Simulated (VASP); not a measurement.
# GW on KI: a test of the settings

Aim: test the GW correction to the gap of KI. The starting structure is a measured crystal structure from the Crystallography Open Database. Cell and atoms stay as given.

Program: VASP 6.6.1. Level of theory: GW on LDA orbitals, with plane waves and PAW data sets made for GW. Results are calculated unless marked as measured.

## 1. The starting structure

Symmetry: Fm-3m, No. 225, cubic system. Conventional cell: a = 7.049 Å, b = 7.049 Å, c = 7.049 Å, α = 90.00°, β = 90.00°, γ = 90.00°. I has 6 K at 3.52 Å nearest. K has 6 I at 3.52 Å nearest. Farther neighbours and most contacts between anions are not listed.

Coordinates:

```cif
data_structure
_symmetry_space_group_name_H-M 'P 1'
_symmetry_Int_Tables_number 1
_cell_length_a 4.9845
_cell_length_b 4.9845
_cell_length_c 4.9845
_cell_angle_alpha 60.000
_cell_angle_beta 60.000
_cell_angle_gamma 60.000
_cell_volume 87.57
loop_
_atom_site_label
_atom_site_type_symbol
_atom_site_fract_x
_atom_site_fract_y
_atom_site_fract_z
_atom_site_occupancy
I1 I 0.50000 0.50000 0.50000 1
K2 K 0.00000 0.00000 0.00000 1
```

## 2. G0W0 (response cutoff 100 eV, 3×3×3 mesh)

It reads the orbitals and their derivatives (WAVECAR and WAVEDER) of a run with the empty bands, which follows a ground-state run; neither is shown.

INCAR

```
SYSTEM = KI
PREC = Accurate
ENCUT = 300
ISMEAR = 0
SIGMA = 0.01
LREAL = .FALSE.
GGA = CA
NBANDS = 200
ALGO = EVGW0
NELMGW = 1
ENCUTGW = 100
NOMEGA = 40
PRECFOCK = Fast
NBANDSGW = 16
LWAVE = .FALSE.
LCHARG = .FALSE.
```

POSCAR

```
KI
1.0
    0.0000000000      3.5245500000      3.5245500000
    3.5245500000      0.0000000000      3.5245500000
    3.5245500000      3.5245500000      0.0000000000
I K
1 1
Direct
    0.5000000000      0.5000000000      0.5000000000
    0.0000000000      0.0000000000      0.0000000000
```

KPOINTS

```
Automatic mesh
0
Gamma
3 3 3
0 0 0
```

The projector-augmented-wave data sets are I_GW and K_sv_GW (LDA family, release 64).

Command:

```
> mpirun -np 4 vasp_std
```

What it wrote:

```text
[banner, memory and clock lines left out]
running    4 mpi-ranks, on    1 nodes
 distrk:  each k-point on    4 cores,    1 groups
 distr:  one band on    1 cores,    4 groups

 POSCAR found type information on POSCAR I K
 POSCAR found :  2 types and       2 ions
|                                                                             |
|           W    W    AA    RRRRR   N    N  II  N    N   GGGG   !!!           |
|           W    W   A  A   R    R  NN   N  II  NN   N  G    G  !!!           |
|           W    W  A    A  R    R  N N  N  II  N N  N  G       !!!           |
|           W WW W  AAAAAA  RRRRR   N  N N  II  N  N N  G  GGG   !            |
|           WW  WW  A    A  R   R   N   NN  II  N   NN  G    G                |
|           W    W  A    A  R    R  N    N  II  N    N   GGGG   !!!           |
|                                                                             |
|     The default for ENCUTGWSOFT is different in this version of VASP.       |
|     please manually set ENCUTGWSOFT =100 in the INCAR file.                 |
|                                                                             |

 LDA part: xc-table for (Slater(with rela. corr.)+CA(PZ))
 , standard interpolation
 found WAVECAR, reading the header
 POSCAR, INCAR and KPOINTS ok, starting setup
 FFT: planning ... GRIDC
 FFT: planning ... GRID_SOFT
 FFT: planning ... GRID
 reading WAVECAR
 the WAVECAR file was read successfully
 initial charge from wavefunction
 available memory per node:    250.40 GB, setting MAXMEM to    256404

 The Fermi energy was updated, please check that it is located mid-gap
 values below the HOMO (VB) or above the LUMO (CB) will cause erroneous energies
 E-fermi :   2.1559

 calculate exact exchange contribution
 the WAVEDER file was read successfully
energies w=
    0.000    0.000    1.183    0.000    2.359    0.000    3.521    0.000
    4.666    0.000    5.788    0.000    6.887    0.000    7.961    0.000
    9.012    0.000   10.041    0.000   11.052    0.000   12.048    0.000
   13.035    0.000   14.017    0.000   14.999    0.000   15.988    0.000
   16.990    0.000   18.012    0.000   19.063    0.000   20.151    0.000
   21.288    0.000   22.486    0.000   23.759    0.000   25.125    0.000
   26.606    0.000   28.231    0.000   30.032    0.000   32.056    0.000
   34.363    0.000   37.032    0.000   40.174    0.000   43.948    0.000
   48.584    0.000   54.437    0.000   62.077    0.000   72.479    0.000
   87.467    0.000  110.878    0.000  152.426    0.000  245.879    0.000
 responsefunction array rank=     204
 LDA part: xc-table for (Slater(with rela. corr.)+CA(PZ))
 , standard interpolation

 min. memory requirement per mpi rank    109.4 MB, per node    437.7 MB

 allocating  10 responsefunctions rank=   204
 shmem allocating  40 responsefunctions rank=   204
 response function shared by NCSHMEM nodes    1
 Doing           10  frequencies on each core in blocks of           40
NQ=   1    0.0000    0.0000    0.0000,
|.........|.........|.........|.........|.........|.........|.........|.........
 performed        108000 updates of chi_q(r,r)
[... 10 lines left out ...]
|.........|.........|.........|.........|.........|.........|.........|.........
 performed        784000 updates of chi_q(r,r)
 total number of BLAS operations        242.06 Gflops
 resolving degeneracies of screened two electron integrals

 calculate QP shifts <psi_nk| G(iteration)W_0 |psi_nk>: iteration 1
 entering main loop
```

Elapsed: 7.2 s, on 4 MPI ranks of Intel Xeon 6975P-C (Granite Rapids), shared host; peak memory 0.69 GiB.

Lines that name or quote the potential files are left out of all logs, and their timing lines are given in words.

From OUTCAR (step 2):

```text
ion  position               nearest neighbor table
   1  0.500  0.500  0.500-   2 3.52   2 3.52   2 3.52   2 3.52   2 3.52   2 3.52
   2  0.000  0.000  0.000-   1 3.52   1 3.52   1 3.52   1 3.52   1 3.52   1 3.52

  LATTYP: Found a face centered cubic cell.
 ALAT       =     7.0491000000

 Subroutine GETGRP returns: Found 48 space group operations
 (whereof 48 operations were pure point group operations)

The static configuration has the point symmetry O_h .

 Found      4 irreducible k-points:

   k-points           NKPTS =      4   k-points in BZ     NKDIM =     27   number of bands    NBANDS=    200

   dimension x,y,z NGX =    28 NGY =   28 NGZ =   28
   dimension x,y,z NGXF=    56 NGYF=   56 NGZF=   56

   ENCUT  =  300.0 eV  22.05 Ry    4.70 a.u.   7.04  7.04  7.04*2*pi/ulx,y,z

   NELECT =      16.0000    total number of electrons

  energy-cutoff  :      300.00
  volume of cell :       87.57
      direct lattice vectors                 reciprocal lattice vectors
     0.000000000  3.524550000  3.524550000    -0.141862082  0.141862082  0.141862082
     3.524550000  0.000000000  3.524550000     0.141862082 -0.141862082  0.141862082
     3.524550000  3.524550000  0.000000000     0.141862082  0.141862082 -0.141862082

 k-points in reciprocal lattice and weights: Automatic mesh
   0.00000000  0.00000000  0.00000000       0.037
   0.33333333  0.00000000  0.00000000       0.296
   0.33333333  0.33333333  0.00000000       0.222
  -0.33333333  0.33333333  0.00000000       0.444

 E-fermi :   2.1559

 QP shifts <psi_nk| G(iteration)W_0 |psi_nk>: iteration 1
 for sc-GW calculations column KS-energies equals QP-energies in previous step
 and V_xc(KS)=  KS-energies - (<T + V_ion + V_H > + <T+V_H+V_ion>^1  + <V_x>^1)
 k-point   1 :       0.0000    0.0000    0.0000
  band No.  KS-energies  QP-energies   sigma(KS)   V_xc(KS)     V^pw_x(r,r')   Z            occupation Imag(sigma)
    ...
      5     -10.2324     -11.3775     -13.8620     -12.3245     -18.9687       0.7447       2.0000       1.4459
      6       0.3461      -0.9842     -12.9634     -11.2710     -14.2464       0.7860       2.0000       0.1385
      7       0.3461      -0.9842     -12.9634     -11.2710     -14.2464       0.7860       2.0000       0.1385
      8       0.3461      -0.9842     -12.9634     -11.2710     -14.2464       0.7860       2.0000       0.1385
      9       3.9657       4.9252      -5.8979      -7.0633      -2.9475       0.8234       0.0000      -0.1278
     10       6.6250       7.9433      -6.4523      -8.0793      -3.2846       0.8103       0.0000      -0.1528
     11       6.6250       7.9433      -6.4523      -8.0793      -3.2846       0.8103       0.0000      -0.1528
     12       6.6250       7.9433      -6.4523      -8.0793      -3.2846       0.8103       0.0000      -0.1528
    ...

 k-point   2 :       0.3333    0.0000    0.0000
  band No.  KS-energies  QP-energies   sigma(KS)   V_xc(KS)     V^pw_x(r,r')   Z            occupation Imag(sigma)
    ...
      5      -9.9943     -11.2344     -14.6998     -13.0885     -19.5761       0.7697       2.0000       1.2879
      6      -0.7831      -2.1938     -11.8442     -10.0346     -13.2505       0.7796       2.0000       0.1615
      7       0.0697      -1.2784     -12.6941     -10.9829     -14.0044       0.7878       2.0000       0.1428
      8       0.0697      -1.2784     -12.6941     -10.9829     -14.0044       0.7878       2.0000       0.1428
      9       5.4064       6.3403      -5.9845      -7.1276      -2.9981       0.8171       0.0000      -0.1402
     10       7.1230       8.3016      -6.8831      -8.3536      -3.6028       0.8015       0.0000      -0.1746
     11       7.6381       9.0031      -6.7274      -8.4191      -3.4244       0.8069       0.0000      -0.1674
     12       7.6381       9.0031      -6.7274      -8.4191      -3.4244       0.8069       0.0000      -0.1674
    ...

 k-point   3 :       0.3333    0.3333    0.0000
  band No.  KS-energies  QP-energies   sigma(KS)   V_xc(KS)     V^pw_x(r,r')   Z            occupation Imag(sigma)
    ...
      5     -10.0669     -11.2374     -14.2436     -12.7072     -19.2382       0.7619       2.0000       1.3707
      6      -0.6578      -2.0712     -12.0702     -10.2566     -13.4935       0.7793       2.0000       0.1591
      7       0.0399      -1.3255     -12.7431     -11.0028     -14.0752       0.7846       2.0000       0.1431
      8       0.0399      -1.3255     -12.7431     -11.0028     -14.0752       0.7846       2.0000       0.1431
      9       5.2925       6.3297      -5.7832      -7.0515      -2.8228       0.8178       0.0000      -0.1399
     10       5.7614       6.8512      -6.5162      -7.8519      -3.3804       0.8159       0.0000      -0.1420
     11       8.0200       9.8819      -8.0029     -10.3141      -4.6139       0.8056       0.0000      -0.1602
     12       8.1467       9.2037      -6.6390      -7.9609      -3.2487       0.7996       0.0000      -0.1897
    ...

 k-point   4 :      -0.3333    0.3333    0.0000
  band No.  KS-energies  QP-energies   sigma(KS)   V_xc(KS)     V^pw_x(r,r')   Z            occupation Imag(sigma)
    ...
      5      -9.9900     -11.2009     -14.4883     -12.9351     -19.4170       0.7796       2.0000       1.3240
      6      -0.6289      -2.0408     -12.0535     -10.2472     -13.4574       0.7816       2.0000       0.1585
      7      -0.4514      -1.8648     -12.3054     -10.5018     -13.7129       0.7836       2.0000       0.1536
      8      -0.0554      -1.4143     -12.6400     -10.9019     -13.9796       0.7819       2.0000       0.1460
      9       6.0781       7.0968      -6.0500      -7.3019      -2.9951       0.8137       0.0000      -0.1491
     10       7.1177       8.2953      -7.0687      -8.5294      -3.7709       0.8062       0.0000      -0.1575
     11       7.2935       8.3849      -6.5567      -7.9198      -3.3150       0.8007       0.0000      -0.1763
     12       8.2983       9.9173      -7.1210      -9.1457      -3.6014       0.7996       0.0000      -0.1905
    ...
```

G0W0 (response cutoff 100 eV, 3×3×3 mesh): the quasiparticle gap on this mesh is 5.909 eV, +2.290 eV from the LDA gap on the same points, with 200 bands.

## 3. G0W0 (response cutoff 160 eV, 3×3×3 mesh)

It reads the orbitals and their derivatives (WAVECAR and WAVEDER) of a run with the empty bands, which follows a ground-state run; neither is shown.

INCAR, as its differences from that of step 2:

```diff
@@ -7,6 +7,6 @@
 GGA = CA
-NBANDS = 200
+NBANDS = 404
 ALGO = EVGW0
 NELMGW = 1
-ENCUTGW = 100
+ENCUTGW = 160
 NOMEGA = 40
```

POSCAR is that of step 2.

KPOINTS is that of step 2.

Command:

```
> mpirun -np 4 vasp_std
```

What it wrote:

```text
[banner, memory and clock lines left out]
running    4 mpi-ranks, on    1 nodes
[...]
|                                                                             |
|           W    W    AA    RRRRR   N    N  II  N    N   GGGG   !!!           |
|           W    W   A  A   R    R  NN   N  II  NN   N  G    G  !!!           |
|           W    W  A    A  R    R  N N  N  II  N N  N  G       !!!           |
|           W WW W  AAAAAA  RRRRR   N  N N  II  N  N N  G  GGG   !            |
|           WW  WW  A    A  R   R   N   NN  II  N   NN  G    G                |
|           W    W  A    A  R    R  N    N  II  N    N   GGGG   !!!           |
|                                                                             |
|     The default for ENCUTGWSOFT is different in this version of VASP.       |
|     please manually set ENCUTGWSOFT =160 in the INCAR file.                 |
|                                                                             |

 LDA part: xc-table for (Slater(with rela. corr.)+CA(PZ))
[...]
min. memory requirement per mpi rank    245.0 MB, per node    980.0 MB

 allocating  10 responsefunctions rank=   420
 shmem allocating  40 responsefunctions rank=   420
 response function shared by NCSHMEM nodes    1
 Doing           10  frequencies on each core in blocks of           40
NQ=   1    0.0000    0.0000    0.0000,
|.........|.........|.........|.........|.........|.........|.........|.........
 performed        222000 updates of chi_q(r,r)
[... 10 lines left out ...]
|.........|.........|.........|.........|.........|.........|.........|.........
 performed       1600000 updates of chi_q(r,r)
 total number of BLAS operations       2131.09 Gflops
 resolving degeneracies of screened two electron integrals

 calculate QP shifts <psi_nk| G(iteration)W_0 |psi_nk>: iteration 1
 entering main loop
[key lines of the parts left out:]
E-fermi :   2.1559
```

Wall time 24 s (4 MPI ranks); peak memory 1.3 GiB; 82 s of CPU time.

From OUTCAR (step 3):

```text
 QP shifts <psi_nk| G(iteration)W_0 |psi_nk>: iteration 1
 for sc-GW calculations column KS-energies equals QP-energies in previous step
 and V_xc(KS)=  KS-energies - (<T + V_ion + V_H > + <T+V_H+V_ion>^1  + <V_x>^1)
 k-point   1 :       0.0000    0.0000    0.0000
  band No.  KS-energies  QP-energies   sigma(KS)   V_xc(KS)     V^pw_x(r,r')   Z            occupation Imag(sigma)
    ...
      5     -10.2324     -11.6439     -14.2208     -12.3245     -18.9687       0.7443       2.0000       1.4139
      6       0.3461      -1.1887     -13.2268     -11.2710     -14.2464       0.7847       2.0000       0.1371
      7       0.3461      -1.1887     -13.2268     -11.2710     -14.2464       0.7847       2.0000       0.1371
      8       0.3461      -1.1887     -13.2268     -11.2710     -14.2464       0.7847       2.0000       0.1371
      9       3.9657       4.8586      -5.9782      -7.0633      -2.9475       0.8229       0.0000      -0.1264
     10       6.6250       7.8927      -6.5140      -8.0793      -3.2846       0.8099       0.0000      -0.1524
     11       6.6250       7.8927      -6.5140      -8.0793      -3.2846       0.8099       0.0000      -0.1524
     12       6.6250       7.8927      -6.5140      -8.0793      -3.2846       0.8099       0.0000      -0.1524
    ...

[... 1 part as in an earlier step ...]

[... 2 further parts left out ...]
[key lines of the parts left out:]
E-fermi :   2.1559
```

G0W0 (response cutoff 160 eV, 3×3×3 mesh): the quasiparticle gap on this mesh is 6.047 eV, +2.428 eV from the LDA gap on the same points, with 404 bands.

## 4. G0W0 (response cutoff 240 eV, 3×3×3 mesh)

It reads the orbitals and their derivatives (WAVECAR and WAVEDER) of a run with the empty bands, which follows a ground-state run; neither is shown.

INCAR, as its differences from that of step 3:

```diff
@@ -7,6 +7,6 @@
 GGA = CA
-NBANDS = 404
+NBANDS = 740
 ALGO = EVGW0
 NELMGW = 1
-ENCUTGW = 160
+ENCUTGW = 240
 NOMEGA = 40
```

POSCAR is that of step 3.

KPOINTS is that of step 3.

Command:

```
> mpirun -np 4 vasp_std
```

What it wrote:

```text
[banner, memory and clock lines left out]
running    4 mpi-ranks, on    1 nodes
[...]
|                                                                             |
|           W    W    AA    RRRRR   N    N  II  N    N   GGGG   !!!           |
|           W    W   A  A   R    R  NN   N  II  NN   N  G    G  !!!           |
|           W    W  A    A  R    R  N N  N  II  N N  N  G       !!!           |
|           W WW W  AAAAAA  RRRRR   N  N N  II  N  N N  G  GGG   !            |
|           WW  WW  A    A  R   R   N   NN  II  N   NN  G    G                |
|           W    W  A    A  R    R  N    N  II  N    N   GGGG   !!!           |
|                                                                             |
|     The default for ENCUTGWSOFT is different in this version of VASP.       |
|     please manually set ENCUTGWSOFT =240 in the INCAR file.                 |
|                                                                             |

 LDA part: xc-table for (Slater(with rela. corr.)+CA(PZ))
[...]
min. memory requirement per mpi rank    595.1 MB, per node   2380.5 MB

 allocating  10 responsefunctions rank=   752
 shmem allocating  40 responsefunctions rank=   752
 response function shared by NCSHMEM nodes    1
 Doing           10  frequencies on each core in blocks of           40
NQ=   1    0.0000    0.0000    0.0000,
|.........|.........|.........|.........|.........|.........|.........|.........
 performed        410000 updates of chi_q(r,r)
[... 7 lines left out ...]
 performed       2036000 updates of chi_q(r,r)
 total number of BLAS operations       8905.37 Gflops
NQ=   4   -0.3333    0.3333    0.0000,
|.........|.........|.........|.........|.........|.........|.........|.........
 performed       2944000 updates of chi_q(r,r)
 total number of BLAS operations      12777.31 Gflops
 resolving degeneracies of screened two electron integrals

 calculate QP shifts <psi_nk| G(iteration)W_0 |psi_nk>: iteration 1
 entering main loop
[key lines of the parts left out:]
E-fermi :   2.1559
```

Wall time 92 s (4 MPI ranks); peak memory 2.7 GiB; 5.4 min of CPU time.

From OUTCAR (step 4):

```text
 QP shifts <psi_nk| G(iteration)W_0 |psi_nk>: iteration 1
 for sc-GW calculations column KS-energies equals QP-energies in previous step
 and V_xc(KS)=  KS-energies - (<T + V_ion + V_H > + <T+V_H+V_ion>^1  + <V_x>^1)
 k-point   1 :       0.0000    0.0000    0.0000
  band No.  KS-energies  QP-energies   sigma(KS)   V_xc(KS)     V^pw_x(r,r')   Z            occupation Imag(sigma)
    ...
      5     -10.2324     -11.7735     -14.4014     -12.3245     -18.9687       0.7420       2.0000       1.3962
      6       0.3461      -1.2807     -13.3429     -11.2710     -14.2464       0.7852       2.0000       0.1222
      7       0.3461      -1.2807     -13.3429     -11.2710     -14.2464       0.7852       2.0000       0.1222
      8       0.3461      -1.2807     -13.3429     -11.2710     -14.2464       0.7852       2.0000       0.1222
      9       3.9657       4.8165      -6.0295      -7.0633      -2.9475       0.8229       0.0000      -0.1377
     10       6.6250       7.8686      -6.5430      -8.0793      -3.2846       0.8095       0.0000      -0.1573
     11       6.6250       7.8686      -6.5430      -8.0793      -3.2846       0.8095       0.0000      -0.1573
     12       6.6250       7.8686      -6.5430      -8.0793      -3.2846       0.8095       0.0000      -0.1573
    ...

[... 1 part as in an earlier step ...]

[... 2 further parts left out ...]
[key lines of the parts left out:]
E-fermi :   2.1559
```

G0W0 (response cutoff 240 eV, 3×3×3 mesh): the quasiparticle gap on this mesh is 6.097 eV, +2.478 eV from the LDA gap on the same points, with 740 bands.

## Correction: the frequency grid was too coarse

The frequency grid of the run of step 4 drew no warning, which doesn't mean that it is fine enough. NOMEGA = 40 has to cover frequencies up to 288 eV, and near 10 eV its points are 1.04 eV apart. A coarse grid also brings a wide broadening, because the default CSHIFT goes as OMEGAMAX/NOMEGA, and that shifts the quasiparticle levels.

The cure is more frequencies, with the end of the grid's dense part (OMEGAMAX) set by hand. CSHIFT is fixed as well, or the broadening would change with every grid. After a fresh ground state and empty bands, the GW step runs with these changes:

```diff
-NOMEGA = 40
+NOMEGA = 768
+MAXMEM = 1400
+OMEGAMAX = 30
+CSHIFT = 0.2
```

MAXMEM only caps each rank's memory. Started by `mpirun -np 20 vasp_std`, it gives these band edges in OUTCAR:

```text
 k-point   1 :       0.0000    0.0000    0.0000
  band No.  KS-energies  QP-energies   sigma(KS)   V_xc(KS)     V^pw_x(r,r')   Z            occupation Imag(sigma)
    ...
      8       0.3460      -1.2622     -13.3243     -11.2711     -14.2464       0.7833       2.0000       0.0112
      9       3.9657       4.7971      -6.0600      -7.0633      -2.9475       0.8287       0.0000      -0.0387
```

One finer run alone wouldn't show convergence, so it is part of a series:

| run | NOMEGA | OMEGAMAX (eV) | CSHIFT (eV) | spacing near 10 eV (eV) | gap (eV) | wall time |
| --- | --- | --- | --- | --- | --- | --- |
| first run | 40 | default | default | 1.04 | 6.097 | 92 s |
| the same again | 40 | default | default | 1.04 | 6.097 | 77 s |
| test | 192 | 30 | 0.4 | 0.30 | 6.065 | 3 min |
| test | 192 | 30 | 0.2 | 0.30 | 6.078 | 3.1 min |
| test | 384 | 30 | 0.2 | 0.15 | 6.059 | 5.2 min |
| rerun | 768 | 30 | 0.2 | 0.08 | 6.059 | 9.9 min |

Doubling the grid from 384 to 768 points moves the gap by under 1 meV. Halving the broadening from 0.4 to 0.2 eV moves it by 13 meV. That leaves about 0.02 eV of doubt from the frequency integration. The first run was on 4 MPI ranks of Intel Xeon 6975P-C (Granite Rapids), shared host. The new runs used another build of VASP 6.6.1, on 20 MPI ranks of AMD EPYC (Zen 3) in a virtual machine, shared host.

Each of these GW runs was repeated in this way:

| run | first gap (eV) | rerun (eV) | change (eV) | NOMEGA | last doubling (eV) | wall time, on various hosts |
| --- | --- | --- | --- | --- | --- | --- |
| G0W0 on LDA, 200 bands, ENCUTGW 100 eV (step 2) | 5.909 | 5.877 | -0.032 | 40 → 384 | -0.006 | 7.2 s (4 ranks) → 32 s (4 ranks) |
| G0W0 on LDA, 404 bands, ENCUTGW 160 eV (step 3) | 6.047 | 6.011 | -0.036 | 40 → 384 | -0.008 | 24 s (4 ranks) → 2.6 min (4 ranks) |
| G0W0 on LDA, 740 bands, ENCUTGW 240 eV (step 4) | 6.097 | 6.059 | -0.038 | 40 → 768 | 0.000 | 92 s (4 ranks) → 9.9 min (20 ranks) |

The coarse grids put every gap too high, by 0.03 to 0.04 eV. The reruns' values replace them. Differences between these gaps change by up to 0.005 eV. Any other number above that rests on the quasiparticle levels is still that of the coarse grid. The reruns keep the bands, response cutoff and k mesh of the first, so they say nothing about convergence in those.

[end of part 1 of 2]

[Lines on the potential files, build, host, timing and source positions are cut from VASP's logs without a mark.]

[Logs are printed without paths, hosts, clocks, repeated set-up lines and the standing remarks that a program may print on its own settings, such as how far it seeks lower states.]

[Hosts, paths, dates, database ids (printed as entryN), source tags and the programs' standing remarks are cut or masked in the printed files.]
